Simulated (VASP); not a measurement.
# KNbO3 (P4mm) in VASP: G0W0 quasiparticle levels with PBE

Aim: the G0W0 quasiparticle levels of KNbO3 with PBE.

Everything below comes from runs of VASP 6.6.1. Logs are shortened: lines on timing, memory, paths and dates and some standing lists are left out, and cuts for length are marked.

### 1 The cell of the first run

The structure is tetragonal, space group P4mm (No. 99). The conventional cell has a = 3.975 Å, b = 3.975 Å, c = 4.107 Å, α = 90.00°, β = 90.00°, γ = 90.00°. Within 3.7 Å of K (site symmetry 4mm) lie 12 O at 2.78 to 2.94 Å and 8 Nb at 3.44 to 3.52 Å. Within 2.4 Å of Nb (site symmetry 4mm) lie 6 O at 1.85 to 2.26 Å. Within 2.4 Å of O (site symmetry 4mm) lie 2 Nb at 1.85 to 2.26 Å. Within 2.6 Å of O (site symmetry 2mm) lie 2 Nb at 2.00 Å.

### 2 G0W0 quasiparticle levels, PBE

Input file POSCAR:

```
KNbO3
1.0
    3.9752400309      0.0000000000      0.0000000000
    0.0000000000      3.9752400309      0.0000000000
    0.0000000000      0.0000000000      4.1072937786
K Nb O
1 1 3
Direct
    0.0000000000      0.0000000000      0.0144838248
    0.5000000000      0.5000000000      0.4972312424
    0.5000000000      0.5000000000      0.0479570781
    0.5000000000      0.0000000000      0.5411639273
    0.0000000000      0.5000000000      0.5411639273
```

Input file INCAR.step1:

```
PREC = Accurate
ENCUT = 500
EDIFF = 1E-8
ISMEAR = 0
SIGMA = 0.01
LREAL = F
LASPH = T
NELM = 100
ALGO = Normal
LWAVE = T
LCHARG = F
GGA = PE
```

Input file INCAR.step2:

```
PREC = Accurate
ENCUT = 500
EDIFF = 1E-8
ISMEAR = 0
SIGMA = 0.01
LREAL = F
LASPH = T
NELM = 1
ALGO = Exact
LWAVE = T
LCHARG = F
GGA = PE
NBANDS = 190
LOPTICS = T
ISTART = 1
```

Input file INCAR.step3:

```
PREC = Accurate
ENCUT = 500
EDIFF = 1E-8
ISMEAR = 0
SIGMA = 0.01
LREAL = F
LASPH = T
ALGO = EVGW0
LWAVE = F
LCHARG = F
GGA = PE
NELMGW = 1
NBANDS = 190
ENCUTGW = 60
NOMEGA = 48
PRECFOCK = Fast
ISTART = 1
NBANDSGW = 28
```

Input file KPOINTS:

```
regular mesh
0
Gamma
  4 4 4
```

Potentials or basis: VASP PAW PBE potentials, release 64 (K_sv_GW, Nb_sv_GW, O_GW).

The run is started by

```sh
> cat potpaw_PBE.64/K_sv_GW/POTCAR potpaw_PBE.64/Nb_sv_GW/POTCAR potpaw_PBE.64/O_GW/POTCAR > POTCAR
> cp INCAR.step1 INCAR
> mpirun -np 1 vasp_std > vasp.out
> cp INCAR.step2 INCAR
> mpirun -np 1 vasp_std > vasp.out
> cp INCAR.step3 INCAR
> mpirun -np 1 vasp_std > vasp.out
```

OUTCAR:

```text
PREC = Accurate
   ENCUT = 500
   EDIFF = 1E-8
   ISMEAR = 0
   LREAL = F
   LASPH = T
   GGA = PE
   NELMGW = 1
   ENCUTGW = 60
   PRECFOCK = Fast
   ISTART = 1

 ion  position               nearest neighbor table
   1  0.000  0.000  0.014-
   2  0.500  0.500  0.497-   3 1.85   4 2.00   5 2.00   4 2.00   5 2.00   3 2.26
   3  0.500  0.500  0.048-   2 1.85   2 2.26
   4  0.500  0.000  0.541-   2 2.00   2 2.00
   5  0.000  0.500  0.541-   2 2.00   2 2.00

  LATTYP: Found a simple tetragonal cell.
 ALAT       =     3.9752400309
 C/A-ratio  =     1.0332190627

  Lattice vectors:

 A1 = (   3.9752400309,   0.0000000000,   0.0000000000)
 A2 = (   0.0000000000,   3.9752400309,   0.0000000000)
 A3 = (   0.0000000000,   0.0000000000,   4.1072937786)

Analysis of symmetry for initial positions (statically):
=====================================================================
 Subroutine PRICEL returns:
 Original cell was already a primitive cell.

 Routine SETGRP: Setting up the symmetry group for a
 simple tetragonal supercell.

 Subroutine GETGRP returns: Found  8 space group operations
 (whereof  8 operations were pure point group operations)
 out of a pool of 16 trial point group operations.

The static configuration has the point symmetry C_4v.

Analysis of symmetry for dynamics (positions and initial velocities):
=====================================================================
 Subroutine PRICEL returns:
 Original cell was already a primitive cell.

 Routine SETGRP: Setting up the symmetry group for a
 simple tetragonal supercell.

 Subroutine GETGRP returns: Found  8 space group operations
 (whereof  8 operations were pure point group operations)
 out of a pool of 16 trial point group operations.

The dynamic configuration has the point symmetry C_4v.

 Subroutine INISYM returns: Found  8 space group operations
 (whereof  8 operations are pure point group operations),
 and found     1 'primitive' translations

----------------------------------------------------------------------------------------

                                     Primitive cell

  volume of cell :      64.9056

  direct lattice vectors                    reciprocal lattice vectors
     3.975240031  0.000000000  0.000000000     0.251557137  0.000000000  0.000000000
     0.000000000  3.975240031  0.000000000     0.000000000  0.251557137  0.000000000
     0.000000000  0.000000000  4.107293779     0.000000000  0.000000000  0.243469314

  length of vectors
     3.975240031  3.975240031  4.107293779     0.251557137  0.251557137  0.243469314

  position of ions in fractional coordinates (direct lattice)
     0.000000000  0.000000000  0.014483825
     0.500000000  0.500000000  0.497231242
     0.500000000  0.500000000  0.047957078
     0.500000000  0.000000000  0.541163927
     0.000000000  0.500000000  0.541163927

  ion indices of the primitive-cell ions
   primitive index   ion index
                 1           1
                 2           2
                 3           3
                 4           4
                 5           5

----------------------------------------------------------------------------------------

 KPOINTS: regular mesh

Automatic generation of k-mesh.
 Grid dimensions read from file:
 generate k-points for:    4    4    4

 Generating k-lattice:

  Cartesian coordinates                     Fractional coordinates (reciprocal lattice)
     0.062889284  0.000000000  0.000000000     0.250000000  0.000000000  0.000000000
     0.000000000  0.062889284  0.000000000     0.000000000  0.250000000  0.000000000
     0.000000000  0.000000000  0.060867329     0.000000000  0.000000000  0.250000000

  Length of vectors
     0.062889284  0.062889284  0.060867329

  Shift w.r.t. Gamma in fractional coordinates (k-lattice)
     0.000000000  0.000000000  0.000000000

 Subroutine IBZKPT returns following result:
 ===========================================

 Found     18 irreducible k-points:

 Following reciprocal coordinates:
            Coordinates               Weight
  0.000000  0.000000  0.000000      1.000000
  0.250000  0.000000  0.000000      4.000000
  0.500000  0.000000  0.000000      2.000000
  0.250000  0.250000  0.000000      4.000000
  0.500000  0.250000  0.000000      4.000000
  0.500000  0.500000  0.000000      1.000000
[... 10 lines left out ...]
  0.500000  0.250000  0.500000      4.000000
  0.500000  0.500000  0.500000      1.000000
   k-points           NKPTS =     18   k-points in BZ     NKDIM =     64   number of bands    NBANDS=    190
   number of dos      NEDOS =    301   number of ions     NIONS =      5
   total plane-waves  NPLWV =  27000
   dimension x,y,z NGX =    30 NGY =   30 NGZ =   30
   dimension x,y,z NGXF=    60 NGYF=   60 NGZF=   60
   ions per type =               1   1   3
   NGX,Y,Z   is equivalent  to a cutoff of  12.55, 12.55, 12.14 a.u.
   NGXF,Y,Z  is equivalent  to a cutoff of  25.09, 25.09, 24.29 a.u.
 SYSTEM =  unknown system
   PREC   = accura    normal or accurate (medium, high low for compatibility)
   ISTART =      1    job   : 0-new  1-cont  2-samecut
   ICHARG =      0    charge: 1-file 2-atom 10-const
   ISPIN  =      1    spin polarized calculation?
   LNONCOLLINEAR =      F non collinear calculations
   LSORBIT =      F    spin-orbit coupling
   LASPH  =      T    aspherical Exc in radial PAW
   ENCUT  =  500.0 eV  36.75 Ry    6.06 a.u.   7.25  7.25  7.49*2*pi/ulx,y,z
   NELM   =     60;   NELMIN=  2; NELMDL=  0     # of ELM steps
   EDIFF  = 0.1E-07   stopping-criterion for ELM
   LREAL  =      F    real-space projection
   EDIFFG = 0.1E-06   stopping-criterion for IOM
   NSW    =      0    number of steps for IOM
   IBRION =     -1    ionic relax: 0-MD 1-quasi-New 2-CG
   NFREE  =      0    steps in history (QN), initial steepest desc. (CG)
   ISIF   =      0    stress and relaxation
   ISYM   =      3    0-nonsym 1-usesym 2-fastsym
   POTIM  = 0.5000    time-step for ionic-motion
   TEBEG  =    0.0;   TEEND  =   0.0 temperature during run
   PSTRESS=    0.0 pullay stress
   NELECT =      40.0000    total number of electrons
   NUPDOWN=      -1.0000    fix difference up-down
   EMIN   =  10.00;   EMAX   =-10.00  energy-range for DOS
   EFERMI =   0.00;   METHOD = LEGACY
   ISMEAR =     0;   SIGMA  =   0.01  broadening in eV -4-tet -1-fermi 0-gaus
   EFERMI_NEDOS =   21; number of points for ismear=-14 and -15
   IALGO  =     38    algorithm
   IMIX   =      4    mixing-type and parameters
     AMIX     =   0.40;   BMIX     =  1.00
     AMIX_MAG =   1.60;   BMIX_MAG =  1.00
  volume/ion in A,a.u.               =      12.98        87.60
  Fermi-wavevector in a.u.,A,eV,Ry     =   1.393159  2.632689 26.407437  1.940892
  Thomas-Fermi vector in A             =   2.516832
   LORBIT       =      0    0 simple, 1 ext, 2 COOP (PROOUT), +10 PAW based schemes
   GGA     = PE    functional components
   LHFCALC =     T    Hartree Fock is set to
   PRECFOCK=fast      Normal, Fast or Accurate (Low or Medium for compatibility)
   ENCUT4O =  -1.0   cutoff for four orbital integrals eV
   NKREDX  =     1    reduce k-point grid by
   NKREDY  =     1    reduce k-point grid by
   NKREDZ  =     1    reduce k-point grid by
   AEXX    =    1.0000 exact exchange contribution
   HFSCREEN=    0.0000 screening length (either q_TF or 0.3 A-1)
   HFSCREENC=   0.0000 screening length for correlation (either q_TF or 0.3 A-1)
   ENCUTFOCK=  -1.0 apply spherical cutoff to Coloumb kernel
   IVDW    =     0    specifies the selected vdW correction
   LEPSILON=     F    determine dielectric tensor
   LRPA    =     F    only Hartree local field effects (RPA)
   LRPAFORCE           =     F    calculate RPA forces
   ENCUTGW             =  60.0    cutoff for response function in eV
   ENCUTGWSOFT         =  48.0    soft cutoff for Coulomb kernel in GW response function in eV
   ENCUTLF             =  -1.0    cutoff for local field effects
   NELMGW              =     1    number of iterations in solving QP/BSE equation
   NELMHF              =     1    number of iterations in the inner HF iteration
   NKREDLFX            =     1    NKREDLFY  =   1   NKREDLFZ  =   1
 non-spin polarized calculation
 Gauss-broadening in eV      SIGMA  =   0.01
  energy-cutoff  :      500.00
  volume of cell :       64.91
 maximum number of plane-waves:      1668
 NGX is ok and might be reduce to    30
  NGX = 16; NGY = 16; NGZ = 16
   NGX = 15   NGY = 15   NGZ = 15
 maximum number of plane-waves:        81
 NGX is ok and might be reduce to    12

 QP shifts <psi_nk| G(iteration)W_0 |psi_nk>: iteration 1
 for sc-GW calculations column KS-energies equals QP-energies in previous step
 and V_xc(KS)=  KS-energies - (<T + V_ion + V_H > + <T+V_H+V_ion>^1  + <V_x>^1)

 k-point   1 :       0.0000    0.0000    0.0000
  band No.  KS-energies  QP-energies   sigma(KS)   V_xc(KS)     V^pw_x(r,r')   Z            occupation Imag(sigma)

      1     -50.4091     -52.6985     -25.4745     -22.0055     -36.7325       0.6600       2.0000       1.7046
      2     -26.6338     -28.0124     -22.7357     -20.8653     -30.2917       0.7371       2.0000       1.2476
      3     -26.4975     -27.8675     -22.7174     -20.8535     -30.1582       0.7350       2.0000       1.1668
      4     -26.4975     -27.8675     -22.7174     -20.8535     -30.1582       0.7350       2.0000       1.1668
      5     -23.0314     -25.4407     -22.0548     -18.4878     -30.7394       0.6754       2.0000       1.1006
      6     -12.7921     -14.5231     -21.8509     -19.2868     -30.8139       0.6751       2.0000       1.3772
[... 20 lines left out ...]
     27      12.2891      13.3267      -8.7989     -10.0471      -4.6562       0.8314       0.0000      -0.2312
     28      12.5019      13.5525      -8.8677     -10.1331      -4.7072       0.8304       0.0000      -0.2346

 k-point   2 :       0.2500    0.0000    0.0000
  band No.  KS-energies  QP-energies   sigma(KS)   V_xc(KS)     V^pw_x(r,r')   Z            occupation Imag(sigma)

      1     -50.4079     -52.7025     -25.4751     -22.0065     -36.7322       0.6615       2.0000       1.7025
      2     -26.6310     -28.0096     -22.7355     -20.8679     -30.2882       0.7381       2.0000       1.2430
      3     -26.5718     -27.9072     -22.6373     -20.7993     -30.1974       0.7265       2.0000       1.1841
      4     -26.4951     -27.8636     -22.7158     -20.8563     -30.1517       0.7360       2.0000       1.1610
      5     -23.0175     -25.4285     -22.0769     -18.5100     -30.7529       0.6759       2.0000       1.0926
      6     -12.7197     -14.4624     -21.8979     -19.3271     -30.7895       0.6779       2.0000       1.3626
[... 20 lines left out ...]
     27      13.0823      14.2990      -9.7478     -11.2270      -5.5436       0.8225       0.0000      -0.2561
     28      13.2134      14.4145      -9.6481     -11.1072      -5.4105       0.8232       0.0000      -0.2622

 k-point   3 :       0.5000    0.0000    0.0000
  band No.  KS-energies  QP-energies   sigma(KS)   V_xc(KS)     V^pw_x(r,r')   Z            occupation Imag(sigma)

      1     -50.4068     -52.7085     -25.4756     -22.0078     -36.7317       0.6637       2.0000       1.7002
      2     -26.6445     -27.9460     -22.5595     -20.7474     -30.2360       0.7183       2.0000       1.1979
      3     -26.6282     -28.0087     -22.7376     -20.8712     -30.2850       0.7397       2.0000       1.2397
      4     -26.4929     -27.8606     -22.7143     -20.8593     -30.1465       0.7373       2.0000       1.1556
      5     -23.0037     -25.4181     -22.0986     -18.5314     -30.7665       0.6768       2.0000       1.0847
      6     -12.7426     -14.4820     -21.8528     -19.2815     -30.7207       0.6764       2.0000       1.3575
[... 444 lines left out ...]
      3     -26.6352     -27.9327     -22.5632     -20.7632     -30.2286       0.7209       2.0000       1.1838
      4     -26.5615     -27.8956     -22.6355     -20.8138     -30.1822       0.7323       2.0000       1.1647
      5     -22.9892     -25.4149     -22.1133     -18.5450     -30.7825       0.6798       2.0000       1.0842
      6     -11.9945     -13.7299     -22.5268     -19.9872     -31.1932       0.6834       2.0000       1.2678
[... 20 lines left out ...]
     27      14.1654      15.6150     -10.7441     -12.5169      -6.2732       0.8177       0.0000      -0.3161
     28      15.2001      16.9196     -10.7912     -12.9039      -6.3765       0.8139       0.0000      -0.3189

 k-point  18 :       0.5000    0.5000    0.5000
  band No.  KS-energies  QP-energies   sigma(KS)   V_xc(KS)     V^pw_x(r,r')   Z            occupation Imag(sigma)

      1     -50.4026     -52.7353     -25.4758     -22.0106     -36.7306       0.6732       2.0000       1.6910
      2     -26.7195     -28.0365     -22.6117     -20.8039     -30.3164       0.7285       2.0000       1.2604
      3     -26.6322     -27.9274     -22.5621     -20.7670     -30.2239       0.7215       2.0000       1.1780
      4     -26.6322     -27.9274     -22.5621     -20.7670     -30.2239       0.7215       2.0000       1.1780
      5     -22.9813     -25.4075     -22.1210     -18.5557     -30.7910       0.6805       2.0000       1.0842
      6     -11.5621     -13.4237     -23.0216     -20.3850     -31.3032       0.7061       2.0000       1.2102
[... 20 lines left out ...]
     27      15.0643      15.6421      -8.6875      -9.3865      -4.0541       0.8265       0.0000      -0.2849
     28      15.1182      16.9784     -18.6108     -21.0825     -13.0075       0.7526       0.0000      -0.6607
```

Run time: 16 min. Hardware: 1 thread of Intel Xeon 6975P-C (Granite Rapids), shared host; peak memory 1.2 GiB.

Results:

* Quasiparticle gap: 2.97 eV
* Least direct quasiparticle gap: 3.90 eV
* Band gap of the starting levels on the mesh: 1.61 eV
* Least direct gap of the starting levels on the mesh: 2.49 eV

Caveat: the k points lie up to 0.40 Å⁻¹ apart; screening cutoff and mesh are small and nothing is extrapolated, so the quasiparticle values aren't converged.

A second look at the settings:

The output of the VASP run above holds a warning:

```
Automatic setting of frequency mesh for GW failed. Frequency mesh
properly not suitable for determining QP energies. Consider
increasing number of kpoints.
```

The frequency grid, with NOMEGA = 48 and OMEGAMAX left to VASP, is too coarse for a Kohn–Sham gap of 1.61 eV. The warning speaks of k-points, but it appears when OMEGAMAX/NOMEGA is more than about half the Kohn–Sham gap, and a denser frequency grid ends it on the same k mesh.

The run was repeated with these lines in the INCAR, all else as before:

```
NOMEGA = 96
OMEGAMAX = 30
```

The warning no longer appears. A third run, with NOMEGA = 192, tests whether that is enough.

|  | first run | second run | third run |
| --- | --- | --- | --- |
| quasiparticle gap (eV) | 2.97 | 2.82 | 2.81 |
| least direct quasiparticle gap (eV) | 3.90 | 3.74 | 3.73 |

The coarse grid made the gap 0.15 eV wider than the second run's. Refining further moves it by only 0.01 eV, so about 2.81 eV is the value to keep from these settings. The k mesh, the bands and the response cutoff are unchanged, so this says nothing about their convergence.

All runs used VASP 6.6.1, the later ones in a build with local bug fixes that don't change this comparison. The second took 40 min on one core of an Intel Xeon Platinum 8375C, on a shared host.
